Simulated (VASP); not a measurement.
# Rhodium: structure and properties in VASP, part 5 of 6

Wanted: the relaxed cell of Rhodium and its properties. Left out of this account: at least 1 further run (phonons: it ended without a result to show). The start is a cell from a database of measured crystal structures.

VASP 6.6.1; r2SCAN with rVV10; plane waves and PAW (Rh_pv).

Still holding for the runs below: This run has no spin polarisation. Its electron count is odd, so without a moment it is a metal by construction.

So far. Step 10 (Volume scan with r2SCAN + rVV10 (run 3)): The run ends at a pressure of 6.23 GPa.

## 11. Volume scan with r2SCAN + rVV10 (run 4)

Contents of INCAR:

```
SYSTEM = Rh
PREC = Accurate
ENCUT = 400
EDIFF = 1E-06
NELM = 100
ISMEAR = 1
SIGMA = 0.2
LREAL = .FALSE.
ALGO = Normal
METAGGA = R2SCAN
LUSE_VDW = .TRUE.
IVDW_NL = 2
BPARAM = 11.95
CPARAM = 0.0093
LASPH = .TRUE.
NBANDS = 13
LORBIT = 11
LWAVE = .FALSE.
LCHARG = .FALSE.
KPAR = 2
ISIF = 2
```

Contents of POSCAR:

```
Rh
1.0
    0.0000000000      1.8944608082      1.8944608082
    1.8944608082      0.0000000000      1.8944608082
    1.8944608082      1.8944608082      0.0000000000
Rh
1
Direct
    0.0000000000      0.0000000000      0.0000000000
```

Contents of KPOINTS:

```
Automatic mesh
0
Gamma
12 12 12
0 0 0
```

PAW data sets: Rh_pv (PBE family, release 64).

On the command line:

```bash
> mpirun -np 2 vasp_std
```

Log:

```text
[... set-up lines as in an earlier step ...]
 entering main loop
       N       E                     dE             d eps       ncg     rms          rms(c)
Total rVV10 correction in eV:      0.3174007    15.8182988
Total rVV10 correction in eV:      0.3174007    15.8182988
[... 5 cycles as in an earlier step ...]
Total rVV10 correction in eV:      0.2959585    15.8182996
Total rVV10 correction in eV:      0.2959585    15.8182996
[... 1 cycle as in an earlier step ...]
Total rVV10 correction in eV:      0.2970717    15.8182997
Total rVV10 correction in eV:      0.2970717    15.8182997
[... 1 cycle as in an earlier step ...]
Total rVV10 correction in eV:      0.2948771    15.8182997
Total rVV10 correction in eV:      0.2948771    15.8182997
[... 1 cycle as in an earlier step ...]
Total rVV10 correction in eV:      0.2940732    15.8182997
Total rVV10 correction in eV:      0.2940732    15.8182997
[... 1 cycle as in an earlier step ...]
Total rVV10 correction in eV:      0.2939400    15.8182997
Total rVV10 correction in eV:      0.2939400    15.8182997
[... 1 cycle as in an earlier step ...]
Total rVV10 correction in eV:      0.2940301    15.8182997
Total rVV10 correction in eV:      0.2940301    15.8182997
[... 1 cycle as in an earlier step ...]
Total rVV10 correction in eV:      0.2940374    15.8182997
Total rVV10 correction in eV:      0.2940374    15.8182997
[... 1 cycle as in an earlier step ...]
Total rVV10 correction in eV:      0.2940330    15.8182997
Total rVV10 correction in eV:      0.2940330    15.8182997
Total rVV10 correction in eV:      0.2940348    15.8182997
Total rVV10 correction in eV:      0.2940348    15.8182997
   1 F= -.23841166E+02 E0= -.23842229E+02  d E =0.318849E-02
```

Wall time 19 s (2 MPI ranks of Intel Xeon 6975P-C (Granite Rapids), shared host); peak memory 0.31 GiB.

OUTCAR, selected parts (step 11):

```text
[... 6 parts as in an earlier step ...]

[... 1 further part left out ...]
[key lines of the parts left out:]
E-fermi :  11.9437
```

The pressure falls from 6.23 to -0.10 GPa, so it vanishes between these two volumes.

## 12. Volume scan with r2SCAN + rVV10 (run 5)

INCAR is that of step 11.

Contents of POSCAR:

```
Rh
1.0
    0.0000000000      1.9070072719      1.9070072719
    1.9070072719      0.0000000000      1.9070072719
    1.9070072719      1.9070072719      0.0000000000
Rh
1
Direct
    0.0000000000      0.0000000000      0.0000000000
```

KPOINTS is that of step 11.

On the command line:

```bash
> mpirun -np 2 vasp_std
```

Log:

```text
[... set-up lines as in an earlier step ...]
 entering main loop
       N       E                     dE             d eps       ncg     rms          rms(c)
Total rVV10 correction in eV:      0.3215556    15.8182988
Total rVV10 correction in eV:      0.3215556    15.8182988
DAV:   1     0.811273014331E+02    0.81127E+02   -0.79530E+03  1893   0.104E+03
DAV:   2    -0.275712520057E+02   -0.10870E+03   -0.10422E+03  2057   0.321E+02
DAV:   3    -0.288695595617E+02   -0.12983E+01   -0.12964E+01  2247   0.399E+01
DAV:   4    -0.288748760049E+02   -0.53164E-02   -0.53162E-02  2165   0.262E+00
DAV:   5    -0.288749205034E+02   -0.44499E-04   -0.44499E-04  2232   0.211E-01    0.128E+01
Total rVV10 correction in eV:      0.2999083    15.8182990
Total rVV10 correction in eV:      0.2999083    15.8182990
DAV:   6    -0.238391226065E+02    0.50358E+01   -0.44883E+00  1907   0.296E+01    0.244E+00
Total rVV10 correction in eV:      0.3012195    15.8182991
Total rVV10 correction in eV:      0.3012195    15.8182991
DAV:   7    -0.238394642382E+02   -0.34163E-03   -0.61155E-02  1952   0.354E+00    0.161E+00
Total rVV10 correction in eV:      0.2991010    15.8182991
Total rVV10 correction in eV:      0.2991010    15.8182991
DAV:   8    -0.238379861904E+02    0.14780E-02   -0.42207E-03  1977   0.830E-01    0.352E-01
Total rVV10 correction in eV:      0.2982464    15.8182991
Total rVV10 correction in eV:      0.2982464    15.8182991
DAV:   9    -0.238380888820E+02   -0.10269E-03   -0.69904E-04  1977   0.319E-01    0.266E-02
Total rVV10 correction in eV:      0.2981094    15.8182991
Total rVV10 correction in eV:      0.2981094    15.8182991
DAV:  10    -0.238381280332E+02   -0.39151E-04   -0.12165E-04  2012   0.138E-01    0.329E-02
Total rVV10 correction in eV:      0.2982016    15.8182991
Total rVV10 correction in eV:      0.2982016    15.8182991
DAV:  11    -0.238381166442E+02    0.11389E-04   -0.10920E-05  1917   0.451E-02    0.108E-03
Total rVV10 correction in eV:      0.2982089    15.8182991
Total rVV10 correction in eV:      0.2982089    15.8182991
DAV:  12    -0.238381166379E+02    0.63396E-08   -0.20899E-07  1086   0.565E-03
Total rVV10 correction in eV:      0.2982046    15.8182991
Total rVV10 correction in eV:      0.2982046    15.8182991
Total rVV10 correction in eV:      0.2982062    15.8182991
Total rVV10 correction in eV:      0.2982062    15.8182991
   1 F= -.23838117E+02 E0= -.23839222E+02  d E =0.331736E-02
```

The job ended after 19 s (2 MPI ranks; peak memory 0.31 GiB).

OUTCAR, selected parts (step 12):

```text
  Total       -0.4938170     -0.4938170     -0.4938170      0.0000000      0.0000000     -0.0000000
  in kB      -57.0413156    -57.0413156    -57.0413156      0.0000000      0.0000000     -0.0000000
  external PRESSURE =     -57.0413156 kB  Pullay stress =       0.0000000 kB

 POSITION                                       TOTAL-FORCE (eV/Angst)
 -----------------------------------------------------------------------------------
      0.00000      0.00000      0.00000         0.000000     -0.000000      0.000000
 -----------------------------------------------------------------------------------
    total drift:                                0.000000     -0.000000     -0.000000

  FREE ENERGIE OF THE ION-ELECTRON SYSTEM (eV)
  ---------------------------------------------------
  free  energy   TOTEN  =       -23.8381166379 eV

  energy  without entropy=      -23.8414339991  energy(sigma->0) =      -23.83922242

[... 1 part as in an earlier step ...]

[... 2 further parts left out ...]
[key lines of the parts left out:]
E-fermi :  11.5762
```

The pressure falls from -0.10 to -5.70 GPa.

The run ends at a pressure of -5.70 GPa.

## 13. Volume scan with r2SCAN + rVV10 (run 6)

INCAR is that of step 12.

Contents of POSCAR:

```
Rh
1.0
    0.0000000000      1.9193907830      1.9193907830
    1.9193907830      0.0000000000      1.9193907830
    1.9193907830      1.9193907830      0.0000000000
Rh
1
Direct
    0.0000000000      0.0000000000      0.0000000000
```

KPOINTS is that of step 12.

On the command line:

```bash
> mpirun -np 2 vasp_std
```

Log:

```text
[... set-up lines as in an earlier step ...]
 entering main loop
       N       E                     dE             d eps       ncg     rms          rms(c)
Total rVV10 correction in eV:      0.3256101    15.8182988
Total rVV10 correction in eV:      0.3256101    15.8182988
DAV:   1     0.846047559592E+02    0.84605E+02   -0.78562E+03  1901   0.103E+03
DAV:   2    -0.275098595544E+02   -0.11211E+03   -0.10734E+03  2042   0.327E+02
DAV:   3    -0.288683341550E+02   -0.13585E+01   -0.13565E+01  2237   0.409E+01
DAV:   4    -0.288741786588E+02   -0.58445E-02   -0.58408E-02  2202   0.276E+00
DAV:   5    -0.288742308002E+02   -0.52141E-04   -0.52140E-04  2132   0.230E-01    0.122E+01
Total rVV10 correction in eV:      0.3037758    15.8182985
Total rVV10 correction in eV:      0.3037758    15.8182985
DAV:   6    -0.238287352338E+02    0.50455E+01   -0.45902E+00  1907   0.299E+01    0.237E+00
Total rVV10 correction in eV:      0.3052693    15.8182985
Total rVV10 correction in eV:      0.3052693    15.8182985
DAV:   7    -0.238272876167E+02    0.14476E-02   -0.72426E-02  1922   0.369E+00    0.150E+00
Total rVV10 correction in eV:      0.3032534    15.8182985
Total rVV10 correction in eV:      0.3032534    15.8182985
DAV:   8    -0.238261699623E+02    0.11177E-02   -0.46164E-03  2027   0.870E-01    0.350E-01
Total rVV10 correction in eV:      0.3023480    15.8182985
Total rVV10 correction in eV:      0.3023480    15.8182985
DAV:   9    -0.238262931984E+02   -0.12324E-03   -0.77345E-04  2022   0.332E-01    0.274E-02
Total rVV10 correction in eV:      0.3022049    15.8182985
Total rVV10 correction in eV:      0.3022049    15.8182985
DAV:  10    -0.238263347483E+02   -0.41550E-04   -0.13052E-04  1987   0.141E-01    0.312E-02
Total rVV10 correction in eV:      0.3022999    15.8182985
Total rVV10 correction in eV:      0.3022999    15.8182985
DAV:  11    -0.238263232117E+02    0.11537E-04   -0.11126E-05  1917   0.450E-02    0.109E-03
Total rVV10 correction in eV:      0.3023069    15.8182985
Total rVV10 correction in eV:      0.3023069    15.8182985
DAV:  12    -0.238263232068E+02    0.48999E-08   -0.19528E-07  1071   0.539E-03
Total rVV10 correction in eV:      0.3023026    15.8182985
Total rVV10 correction in eV:      0.3023026    15.8182985
Total rVV10 correction in eV:      0.3023040    15.8182985
Total rVV10 correction in eV:      0.3023040    15.8182985
   1 F= -.23826323E+02 E0= -.23827465E+02  d E =0.342642E-02
```

Run time: 22 s. Hardware: 2 MPI ranks; peak memory 0.31 GiB; 42 s of CPU time.

OUTCAR, selected parts (step 13):

```text
  Total       -0.9390652     -0.9390652     -0.9390652      0.0000000      0.0000000      0.0000000
  in kB     -106.3864018   -106.3864018   -106.3864018      0.0000000      0.0000000      0.0000000
  external PRESSURE =    -106.3864018 kB  Pullay stress =       0.0000000 kB

 POSITION                                       TOTAL-FORCE (eV/Angst)
 -----------------------------------------------------------------------------------
      0.00000      0.00000      0.00000        -0.000000      0.000000      0.000000
 -----------------------------------------------------------------------------------
    total drift:                                0.000000     -0.000000      0.000000

  FREE ENERGIE OF THE ION-ELECTRON SYSTEM (eV)
  ---------------------------------------------------
  free  energy   TOTEN  =       -23.8263232068 eV

  energy  without entropy=      -23.8297496280  energy(sigma->0) =      -23.82746535

[... 1 part as in an earlier step ...]

[... 2 further parts left out ...]
[key lines of the parts left out:]
E-fermi :  11.2236
```

The pressure falls from -5.70 to -10.64 GPa.

The run ends at a pressure of -10.64 GPa.

## 14. Volume scan with r2SCAN + rVV10 (run 7)

A prediction first. A least-squares parabola for the 6 pressures of evenly scaled cells so far, P = -0.12 -299.0 t +802 t² GPa with t = ln(V/V₁) and V₁ the volume at scale 1, gives -14.83 GPa at t = +0.0583.

INCAR is that of step 13.

Contents of POSCAR:

```
Rh
1.0
    0.0000000000      1.9316165316      1.9316165316
    1.9316165316      0.0000000000      1.9316165316
    1.9316165316      1.9316165316      0.0000000000
Rh
1
Direct
    0.0000000000      0.0000000000      0.0000000000
```

KPOINTS is that of step 13.

On the command line:

```bash
> mpirun -np 2 vasp_std
```

Log:

```text
[... set-up lines as in an earlier step ...]
 entering main loop
       N       E                     dE             d eps       ncg     rms          rms(c)
Total rVV10 correction in eV:      0.3295683    15.8182988
Total rVV10 correction in eV:      0.3295683    15.8182988
DAV:   1     0.834060059882E+02    0.83406E+02   -0.79014E+03  1900   0.103E+03
DAV:   2    -0.275530947312E+02   -0.11096E+03   -0.10621E+03  2007   0.323E+02
DAV:   3    -0.288587580103E+02   -0.13057E+01   -0.13034E+01  2262   0.402E+01
DAV:   4    -0.288641098283E+02   -0.53518E-02   -0.53494E-02  2142   0.264E+00
DAV:   5    -0.288641595223E+02   -0.49694E-04   -0.49693E-04  2242   0.226E-01    0.117E+01
Total rVV10 correction in eV:      0.3075639    15.8182981
Total rVV10 correction in eV:      0.3075639    15.8182981
DAV:   6    -0.238123688589E+02    0.50518E+01   -0.46952E+00  1897   0.301E+01    0.230E+00
Total rVV10 correction in eV:      0.3092593    15.8182981
Total rVV10 correction in eV:      0.3092593    15.8182981
DAV:   7    -0.238071166046E+02    0.52523E-02   -0.73035E-02  1977   0.382E+00    0.140E+00
Total rVV10 correction in eV:      0.3073210    15.8182981
Total rVV10 correction in eV:      0.3073210    15.8182981
DAV:   8    -0.238063663097E+02    0.75029E-03   -0.53530E-03  2002   0.909E-01    0.346E-01
Total rVV10 correction in eV:      0.3063734    15.8182981
Total rVV10 correction in eV:      0.3063734    15.8182981
DAV:   9    -0.238065167797E+02   -0.15047E-03   -0.84606E-04  2002   0.343E-01    0.282E-02
Total rVV10 correction in eV:      0.3062262    15.8182981
Total rVV10 correction in eV:      0.3062262    15.8182981
DAV:  10    -0.238065608725E+02   -0.44093E-04   -0.14009E-04  1987   0.145E-01    0.296E-02
Total rVV10 correction in eV:      0.3063246    15.8182981
Total rVV10 correction in eV:      0.3063246    15.8182981
DAV:  11    -0.238065490480E+02    0.11825E-04   -0.11404E-05  1972   0.450E-02    0.117E-03
Total rVV10 correction in eV:      0.3063314    15.8182981
Total rVV10 correction in eV:      0.3063314    15.8182981
DAV:  12    -0.238065490664E+02   -0.18377E-07   -0.19690E-07  1106   0.533E-03
Total rVV10 correction in eV:      0.3063275    15.8182981
Total rVV10 correction in eV:      0.3063275    15.8182981
Total rVV10 correction in eV:      0.3063284    15.8182981
Total rVV10 correction in eV:      0.3063284    15.8182981
   1 F= -.23806549E+02 E0= -.23807725E+02  d E =0.352820E-02
```

Elapsed: 22 s, on 2 MPI ranks; peak memory 0.31 GiB; 42 s of CPU time.

Parts of OUTCAR (step 14):

```text
  Total       -1.3486701     -1.3486701     -1.3486701     -0.0000000      0.0000000     -0.0000000
  in kB     -149.9075771   -149.9075771   -149.9075771     -0.0000000      0.0000000     -0.0000000
  external PRESSURE =    -149.9075771 kB  Pullay stress =       0.0000000 kB

  FREE ENERGIE OF THE ION-ELECTRON SYSTEM (eV)
  ---------------------------------------------------
  free  energy   TOTEN  =       -23.8065490664 eV

  energy  without entropy=      -23.8100772665  energy(sigma->0) =      -23.80772513

[... 2 parts as in an earlier step ...]

[... 2 further parts left out ...]
[key lines of the parts left out:]
E-fermi :  10.8853
```

The pressure falls from -10.64 to -14.99 GPa. The parabola predicted -14.83 GPa, +0.17 GPa off.

## 15. Comparing the runs

Times are for 2 MPI ranks of Intel Xeon 6975P-C (Granite Rapids), shared host. Results by setting:

```csv
no.,volume scale,energy above the lowest point (meV/atom),pressure (GPa),time,memory (GiB)
1,0.94,57.73,21.47,19 s,0.31
2,0.96,25.95,13.39,22 s,0.31
3,0.98,7.3,6.227,21 s,0.31
4,1,0,-0.1033,19 s,0.31
5,1.02,3.01,-5.704,19 s,0.31
6,1.04,14.76,-10.64,22 s,0.31
7,1.06,34.5,-14.99,22 s,0.31
```

## 16. Fit for r2SCAN + rVV10

This step: Birch-Murnaghan fit, r2SCAN with rVV10; plane waves and PAW (VASP 6.6.1).

No new run; the numbers come from the runs before.

This step gave:

| Quantity | Value |
| --- | --- |
| pressure derivative of the bulk modulus | 5.349 |
| r.m.s. error of the fit | 3.24e-5 eV/atom |
| minimum inside the sampled range | yes |
| bulk modulus | 291.9 GPa |
| equilibrium volume of the fit | 13.65 Å³/atom |

Table of energy above the fitted minimum by volume:

```csv
volume (Å³/atom),energy above the fitted minimum (eV/atom)
12.783,0.0579
13.054,0.0261
13.326,0.00744
13.598,1.4e-4
13.870,0.00315
14.142,0.0149
14.414,0.0346
```

The fit over cells of fixed shape and fractional positions puts the volume +0.39 % from the relaxed one. At a finite cutoff and mesh the minimum of the energy and the zero of the stress don't quite coincide, and the relaxation stops at a threshold.

## Correction: too low a cutoff for the pressure

This study has ENCUT = 400 eV for its scan of the volume. The stress converges more slowly with the cutoff than energy differences do. VASP takes it at a fixed set of plane waves, and what an incomplete set leaves out, the Pulay stress, makes the pressure too low and a relaxed cell too small. VASP doesn't warn of that. The scan shows it: its pressures should equal -dE/dV of its own energies, but lie 1.3 GPa below on average.

The scan's 7 single points are repeated at higher cutoffs. Changes from the first run's INCAR to the rerun's:

```diff
-ENCUT = 400
+ENCUT = 680
```

Started by `mpirun -np 2 vasp_std`, the last run ends with:

```text
DAV:  10    -0.238047069071E+02   -0.48237E-04   -0.14908E-04  1982   0.153E-01    0.309E-02
Total rVV10 correction in eV:      0.3064550    15.8182986
Total rVV10 correction in eV:      0.3064550    15.8182986
DAV:  11    -0.238046958777E+02    0.11029E-04   -0.12342E-05  1927   0.486E-02    0.110E-03
Total rVV10 correction in eV:      0.3064616    15.8182986
Total rVV10 correction in eV:      0.3064616    15.8182986
DAV:  12    -0.238046959352E+02   -0.57557E-07   -0.19466E-07  1101   0.546E-03
Total rVV10 correction in eV:      0.3064580    15.8182986
Total rVV10 correction in eV:      0.3064580    15.8182986
Total rVV10 correction in eV:      0.3064587    15.8182986
Total rVV10 correction in eV:      0.3064587    15.8182986
   1 F= -.23804696E+02 E0= -.23805864E+02  d E =0.350488E-02
```

The runs side by side (E is the free energy, in a Birch-Murnaghan fit):

| run | ENCUT (eV) | pressure less -dE/dV (GPa) | volume at zero pressure (Å³/atom) | volume at the energy's minimum (Å³/atom) | wall time |
| --- | --- | --- | --- | --- | --- |
| first runs | 400 | -1.26 | 13.593 | 13.650 | 2.4 min on 2 ranks, 7 runs |
| the same again | 400 | -1.26 | 13.593 | 13.650 | 3.6 min on 2 ranks, 7 runs |
| test | 520 | -0.11 | 13.644 | 13.650 | 5.4 min on 2 ranks, 7 runs |
| rerun | 680 | -0.05 | 13.646 | 13.649 | 8 min on 2 ranks, 7 runs |

The last two rows agree within 0.002 Å³/atom and 0.06 GPa, so the tabulated values have converged to about that. The first runs were on 2 MPI ranks of Intel Xeon 6975P-C (Granite Rapids), shared host. The later ones used another build of VASP 6.6.1, on AMD EPYC (Zen 3 and Zen 4) in virtual machines on shared hosts, so their times compare only roughly.

At the higher cutoff the two pressures agree within 0.06 GPa on average. The volume at zero pressure goes from 13.593 to 13.646 Å³/atom, while the volume at the energy's minimum goes from 13.650 to 13.649 Å³/atom. So pressures above at the first cutoff are too low by about 1.2 GPa, and a cell relaxed on them is too small by about 0.4 % in volume. The properties computed on that cell weren't redone in this section.

(Continued in part 6 of 6.)

[Lines on the potential files, build, host, timing and source positions are cut from VASP's logs without a mark.]

[Logs are printed without paths, hosts, clocks, repeated set-up lines and the standing remarks that a program may print on its own settings, such as how far it seeks lower states.]

[Hosts, paths, dates, database ids (printed as entryN), source tags and the programs' standing remarks are cut or masked in the printed files.]

[In band tables of VASP the shares of atoms and orbitals are scaled to a sum of 1 inside the atoms' spheres.]
